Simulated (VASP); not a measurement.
# HfB2: C into a neighbouring B vacancy, part 4 of 4

Aim: the barrier for one hop in HfB2: C into a neighbouring B vacancy. The start is a cell from a database of measured crystal structures.

VASP 6.6.1, plane waves and PAW; the level of theory is named at each step.

So far. Step 3 (Relax the start): The run ended after 9 ionic steps, 0.411 eV below its first step, once the forces on the free atoms met EDIFFG = -0.05. Step 4 (Relax the end): The run ended after 7 ionic steps, 0.513 eV below its first step, once the forces on the free atoms met EDIFFG = -0.05.

## Step 5: Nudged elastic band

Level of this step: PBE; plane waves and PAW (Hf, B, C) (VASP).

Images on a straight line between the ends relax across the path, while springs keep them spaced along it.

INCAR

```
SYSTEM = Hf8B14C
PREC = Normal
ENCUT = 400
EDIFF = 1E-05
NELM = 120
ISMEAR = 1
SIGMA = 0.15
LREAL = Auto
ALGO = Fast
GGA = PE
NBANDS = 62
LASPH = .TRUE.
LWAVE = .FALSE.
LCHARG = .FALSE.
IMAGES = 3
SPRING = -5
IBRION = 1
POTIM = 0.3
NSW = 60
EDIFFG = -0.05
ISYM = 0
ISIF = 0
```

POSCAR

```
Hf8B14C
1.0
    6.2883686268      0.0000000000      0.0000000000
   -3.1441843134      5.4458869792      0.0000000000
    0.0000000000      0.0000000000      6.9719535402
Hf B C
8 14 1
Direct
    0.0013801880      0.0014598801      0.0055198527
    0.0014372325      0.0014007251      0.4940765400
    0.9996202770      0.4997799979      0.0040004205
    0.9995771379      0.4997547487      0.4956301539
    0.5001897735      0.9994367666      0.0043513286
    0.5001710574      0.9993691882      0.4954564607
    0.4974836046      0.4974677666      0.0058674717
    0.4974101165      0.4974006065      0.4938499706
    0.3325521210      0.1662134804      0.7498001657
    0.3241250834      0.6590537997      0.2498413966
    0.3315774369      0.6650873204      0.7499995081
    0.8412715149      0.1756552420      0.2498127075
    0.8336826163      0.1673225425      0.7499751443
    0.8349852540      0.6644910678      0.2498799411
    0.8324286470      0.6662021510      0.7498080940
    0.1652437716      0.3334825531      0.7496098741
    0.1621731173      0.8239802805      0.2498018643
    0.1650986255      0.8322088952      0.7498098447
    0.6759113347      0.3373359538      0.2498023089
    0.6665090796      0.3336938149      0.7498740031
    0.6677296173      0.8320583937      0.2497554407
    0.6669237713      0.8315301628      0.7497411351
    0.1591063308      0.3410855327      0.2493138628
```

KPOINTS

```
Automatic mesh
0
Gamma
3 3 3
0 0 0
```

00/POSCAR

```
Hf8B14C
1.0
    6.2883686268      0.0000000000      0.0000000000
   -3.1441843134      5.4458869792      0.0000000000
    0.0000000000      0.0000000000      6.9719535402
Hf B C
8 14 1
Direct
    0.0013801880      0.0014598801      0.0055198527
    0.0014372325      0.0014007251      0.4940765400
    0.9996202770      0.4997799979      0.0040004205
    0.9995771379      0.4997547487      0.4956301539
    0.5001897735      0.9994367666      0.0043513286
    0.5001710574      0.9993691882      0.4954564607
    0.4974836046      0.4974677666      0.0058674717
    0.4974101165      0.4974006065      0.4938499706
    0.3325521210      0.1662134804      0.7498001657
    0.3241250834      0.6590537997      0.2498413966
    0.3315774369      0.6650873204      0.7499995081
    0.8412715149      0.1756552420      0.2498127075
    0.8336826163      0.1673225425      0.7499751443
    0.8349852540      0.6644910678      0.2498799411
    0.8324286470      0.6662021510      0.7498080940
    0.1652437716      0.3334825531      0.7496098741
    0.1621731173      0.8239802805      0.2498018643
    0.1650986255      0.8322088952      0.7498098447
    0.6759113347      0.3373359538      0.2498023089
    0.6665090796      0.3336938149      0.7498740031
    0.6677296173      0.8320583937      0.2497554407
    0.6669237713      0.8315301628      0.7497411351
    0.1591063308      0.3410855327      0.2493138628
```

01/POSCAR

```
Hf8B14C
1.0
    6.2883686268      0.0000000000      0.0000000000
   -3.1441843134      5.4458869792      0.0000000000
    0.0000000000      0.0000000000      6.9719535402
Hf B C
8 14 1
Direct
    0.0017194096      0.0016957009      0.0052977360
    0.0017480030      0.0016346066      0.4937755552
    0.9997630759      0.5000981313      0.0036802688
    0.9996936451      0.5000157143      0.4954334174
    0.5002730920      0.9995907333      0.0040209219
    0.5003010580      0.9995861039      0.4952309264
    0.4977624267      0.4976396354      0.0056245826
    0.4976611412      0.4975317172      0.4936083949
    0.3330731945      0.1661483657      0.7494969027
    0.3276276513      0.6632833592      0.2495472381
    0.3324045396      0.6656387117      0.7496590790
    0.8372035422      0.1725183989      0.2495741373
    0.8335385898      0.1668927272      0.7496804034
    0.8344939586      0.6653603439      0.2496201437
    0.8325281032      0.6666346233      0.7495644088
    0.1657349139      0.3333888354      0.7493780916
    0.1656585097      0.8282160388      0.2494855498
    0.1659883650      0.8327972117      0.7495226668
    0.6719014878      0.3342434458      0.2495423060
    0.6663428763      0.3332910846      0.7495615180
    0.6672002630      0.8329012917      0.2495053766
    0.6670255034      0.8319948127      0.7495311720
    0.2047294806      0.2956478781      0.2490921587
```

02/POSCAR

```
Hf8B14C
1.0
    6.2883686268      0.0000000000      0.0000000000
   -3.1441843134      5.4458869792      0.0000000000
    0.0000000000      0.0000000000      6.9719535402
Hf B C
8 14 1
Direct
    0.0020586312      0.0019315217      0.0050756194
    0.0020587734      0.0018684882      0.4934745704
    0.9999058748      0.5004162648      0.0033601172
    0.9998101524      0.5002766799      0.4952366809
    0.5003564106      0.9997447000      0.0036905152
    0.5004310585      0.9998030196      0.4950053920
    0.4980412488      0.4978115042      0.0053816936
    0.4979121660      0.4976628280      0.4933668192
    0.3335942680      0.1660832509      0.7491936398
    0.3311302192      0.6675129188      0.2492530796
    0.3332316422      0.6661901030      0.7493186498
    0.8331355695      0.1693815558      0.2493355670
    0.8333945634      0.1664629118      0.7493856625
    0.8340026631      0.6662296200      0.2493603464
    0.8326275593      0.6670670956      0.7493207235
    0.1662260562      0.3332951176      0.7491463090
    0.1691439022      0.8324517971      0.2491692352
    0.1668781046      0.8333855282      0.7492354889
    0.6678916409      0.3311509379      0.2492823030
    0.6661766730      0.3328883543      0.7492490329
    0.6666709086      0.8337441896      0.2492553125
    0.6671272354      0.8324594625      0.7493212088
    0.2503526304      0.2502102234      0.2488704546
```

03/POSCAR

```
Hf8B14C
1.0
    6.2883686268      0.0000000000      0.0000000000
   -3.1441843134      5.4458869792      0.0000000000
    0.0000000000      0.0000000000      6.9719535402
Hf B C
8 14 1
Direct
    0.0023978527      0.0021673425      0.0048535027
    0.0023695438      0.0021023697      0.4931735857
    1.0000486736      0.5007343982      0.0030399656
    0.9999266596      0.5005376455      0.4950399445
    0.5004397291      0.9998986666      0.0033601084
    0.5005610590      1.0000199353      0.4947798577
    0.4983200708      0.4979833729      0.0051388046
    0.4981631908      0.4977939387      0.4931252436
    0.3341153414      0.1660181362      0.7488903768
    0.3346327871      0.6717424783      0.2489589210
    0.3340587449      0.6667414943      0.7489782206
    0.8290675968      0.1662447126      0.2490969968
    0.8332505370      0.1660330965      0.7490909217
    0.8335113677      0.6670988961      0.2491005490
    0.8327270154      0.6674995679      0.7490770383
    0.1667171984      0.3332013999      0.7489145264
    0.1726292946      0.8366875553      0.2488529207
    0.1677678442      0.8339738446      0.7489483110
    0.6638817940      0.3280584300      0.2490223000
    0.6660104697      0.3324856240      0.7489365478
    0.6661415543      0.8345870876      0.2490052484
    0.6672289675      0.8329241124      0.7491112456
    0.2959757803      0.2047725688      0.2486487504
```

04/POSCAR

```
Hf8B14C
1.0
    6.2883686268      0.0000000000      0.0000000000
   -3.1441843134      5.4458869792      0.0000000000
    0.0000000000      0.0000000000      6.9719535402
Hf B C
8 14 1
Direct
    0.0027370743      0.0024031633      0.0046313860
    0.0026803143      0.0023362512      0.4928726009
    1.0001914725      0.5010525316      0.0027198139
    1.0000431668      0.5007986111      0.4948432080
    0.5005230476      1.0000526333      0.0030297017
    0.5006910596      1.0002368510      0.4945543234
    0.4985988929      0.4981552417      0.0048959155
    0.4984142155      0.4979250494      0.4928836679
    0.3346364149      0.1659530214      0.7485871138
    0.3381353550      0.6759720378      0.2486647625
    0.3348858476      0.6672928856      0.7486377915
    0.8249996241      0.1631078695      0.2488584266
    0.8331065105      0.1656032812      0.7487961808
    0.8330200723      0.6679681722      0.2488407516
    0.8328264716      0.6679320402      0.7488333530
    0.1672083407      0.3331076822      0.7486827439
    0.1761146870      0.8409233136      0.2485366062
    0.1686575837      0.8345621611      0.7486611331
    0.6598719471      0.3249659220      0.2487622971
    0.6658442664      0.3320828937      0.7486240627
    0.6656122000      0.8354299856      0.2487551843
    0.6673306996      0.8333887622      0.7489012825
    0.3415989301      0.1593349141      0.2484270463
```

PAW data sets: Hf, B and C (PBE family, release 64).

Run with:

```
> mpirun -np 3 vasp_std
```

The log of the run:

```text
[banner, memory and clock lines left out]
running    3 mpi-ranks, on    1 nodes
 each image running on    1 cores
[...]
01/POSCAR found :  3 types and      23 ions
 LDA part: xc-table for (Slater+PW92), standard interpolation
[...]
00/POSCAR found :  3 types and      23 ions
[...]
04/POSCAR found :  3 types and      23 ions
 POSCAR, INCAR and KPOINTS ok, starting setup
[...]
entering main loop
       N       E                     dE             d eps       ncg     rms          rms(c)
DAV:   1     0.101221507359E+03    0.10122E+03   -0.27928E+04  1736   0.895E+02
DAV:   2    -0.205759286483E+03   -0.30698E+03   -0.29114E+03  2170   0.177E+02
DAV:   3    -0.221077095187E+03   -0.15318E+02   -0.15002E+02  2272   0.376E+01
DAV:   4    -0.221349235181E+03   -0.27214E+00   -0.27058E+00  2256   0.513E+00
[...]
RMM:  13    -0.202106602454E+03   -0.56382E-04   -0.97648E-04  1796   0.885E-02    0.350E-02
RMM:  14    -0.202106631764E+03   -0.29310E-04   -0.29320E-04  1821   0.400E-02    0.238E-02
RMM:  15    -0.202106630180E+03    0.15839E-05   -0.51471E-05  1565   0.193E-02
   1 F= -.20210663E+03 E0= -.20209906E+03  d E =-.202107E+03
[... from here on, the cycles between the ionic steps are left out ...]
   2 F= -.20216046E+03 E0= -.20215311E+03  d E =-.538254E-01
   6 F= -.20224334E+03 E0= -.20223660E+03  d E =-.980168E-02
  11 F= -.20226218E+03 E0= -.20225524E+03  d E =-.160450E-03
  16 F= -.20223155E+03 E0= -.20222509E+03  d E =0.206173E-01
  21 F= -.20226607E+03 E0= -.20225907E+03  d E =0.863152E-03
  26 F= -.20214722E+03 E0= -.20214184E+03  d E =-.109512E-04
  31 F= -.20211659E+03 E0= -.20211184E+03  d E =0.111982E-01
  36 F= -.20206644E+03 E0= -.20206281E+03  d E =0.100020E-01
  41 F= -.20190503E+03 E0= -.20190390E+03  d E =0.270688E-01
  46 F= -.20179225E+03 E0= -.20179243E+03  d E =0.137156E-01
  51 F= -.20181046E+03 E0= -.20181047E+03  d E =-.388762E-03
  56 F= -.20182971E+03 E0= -.20182939E+03  d E =-.255085E-02
  59 F= -.20183396E+03 E0= -.20183357E+03  d E =-.452253E-03
  60 F= -.20183389E+03 E0= -.20183350E+03  d E =0.725959E-04
 BRION: g(F)=  0.874E-02 g(S)=  0.000E+00 retain N= 13 mean eig= 1.81
 eig:   7.934  7.934  1.238  1.238  0.967  0.967  0.765  0.765  0.473  0.503
```

It took 43 min on 3 MPI ranks of AMD EPYC 7R43, shared host; peak memory 0.66 GiB.

From OUTCAR (step 5):

```text
  tangential force (eV/A)        -1.861066
  left and right image   0.984049  0.987319 A

  tangential force (eV/A)        -1.861730
  left and right image   0.982710  0.985909 A

 k-point     1 :       0.0000    0.0000    0.0000
  band No.  band energies     occupation
    ...
     33       4.9548      2.00000
     34       4.9686      2.00000
     35       5.5076      2.00000
     36       5.5806      2.00000
     37       5.9840      2.00000
     38       7.3878     -0.06445
     39       7.5437     -0.00319
     40       8.4409     -0.00000
     41       8.5047     -0.00000
     42       8.5096     -0.00000
    ...

 POSITION                                       TOTAL-FORCE (eV/Angst)
 -----------------------------------------------------------------------------------
     -0.14506      0.09735      0.04548         0.035103     -0.054378      0.018771
     -0.14518      0.09598      3.46345         0.047831     -0.042754     -0.011961
      4.54668      2.80829      0.01995         0.109486     -0.056851      0.024515
      4.54718      2.80861      3.49287         0.108570     -0.058970     -0.049713
     -0.14015      5.51662      0.02174         0.032534     -0.027151      0.056711
     -0.14069      5.51651      3.48840         0.041000     -0.031095     -0.044904
      1.40107      2.77684      0.04989         0.082593     -0.013214      0.017248
      1.40075      2.77780      3.46172         0.086536     -0.012410     -0.022521
      1.40169      0.99347      5.24060         0.067237     -0.042535      0.001821
     -0.15568      3.76301      1.75523         0.020280     -0.287675     -0.001666
     -0.17197      3.71783      5.24087         0.062821     -0.062026      0.004416
      4.52273      0.95814      1.75531         0.245618      0.123027      0.000325
      4.54374      0.99453      5.24078         0.082707     -0.029269      0.000686
      2.99214      3.70364      1.75527         0.086120     -0.046137      0.001996
[...]
-----------------------------------------------------------------------------------
    total drift:                                0.016401      0.045424     -0.023842

  FREE ENERGIE OF THE ION-ELECTRON SYSTEM (eV)
  ---------------------------------------------------
  free  energy   TOTEN  =      -201.8338885412 eV

  energy  without entropy=     -201.8327122629  energy(sigma->0) =     -201.83349645

  tangential force (eV/A)        -1.861550
  left and right image   0.982853  0.986053 A

[... 5 parts as in an earlier step ...]

[... 10 further parts left out ...]
[key lines of the parts left out:]
E-fermi :   7.1797
```

The band used up its steps before its forces met the threshold, so no barrier is taken from it.

## Step 6: Results

```yaml
result: none
```

What this shows: The session ends without its result: «nudged elastic band» used up its steps.

## Converging the band

The elastic band in step 5 stopped after 60 ionic steps without meeting its force threshold of 0.05 eV/Å, because NSW = 60 allowed no more. The sign is a missing line: its log doesn't end with «reached required accuracy». So its path isn't yet the one of least energy.

The first run and the new tries:

| run | outcome | wall time |
| --- | --- | --- |
| first run | not converged after 60 ionic steps | 43 min |
| more ionic steps | converged after 239 ionic steps | 32 min |

The first run was on 3 MPI ranks of AMD EPYC 7R43 (Zen 3), shared host. The rerun used another build of VASP 6.6.1, on 15 MPI ranks of AMD EPYC (Zen 4) in a virtual machine, shared host. The input that worked differs from the first in these lines:

```diff
-NSW = 60
+NSW = 300
+KPAR = 5
```

KPAR shares the k points among the ranks. Started by `mpirun -np 15 vasp_std`, it ends with:

```text
RMM:   2    -0.202178460288E+03   -0.58984E-04   -0.13069E-03  1736   0.116E-01    0.271E-02
RMM:   3    -0.202178467689E+03   -0.74010E-05   -0.21058E-04  1792   0.422E-02    0.156E-02
RMM:   4    -0.202178467090E+03    0.59919E-06   -0.38691E-05  1428   0.179E-02
 239 F= -.20217847E+03 E0= -.20217302E+03  d E =-.158651E-01
 BRION: g(F)=  0.830E-03 g(S)=  0.000E+00 retain N=  8 mean eig= 2.99
 eig:   6.098  6.098  3.695  3.695  0.040  1.410  1.410  1.485
 reached required accuracy - stopping structural energy minimisation
```

The images between the ends now lie at +0.957, +1.662 and +0.968 eV from the start, where the unfinished band had +1.296, +1.662 and +1.301 eV.

[Lines on the potential files, build, host, timing and source positions are cut from VASP's logs without a mark.]

[Logs are printed without paths, hosts, clocks, repeated set-up lines and the standing remarks that a program may print on its own settings, such as how far it seeks lower states.]

[Hosts, paths, dates, database ids (printed as entryN), source tags and the programs' standing remarks are cut or masked in the printed files.]

[Runs that stopped without an error message from VASP are left out.]
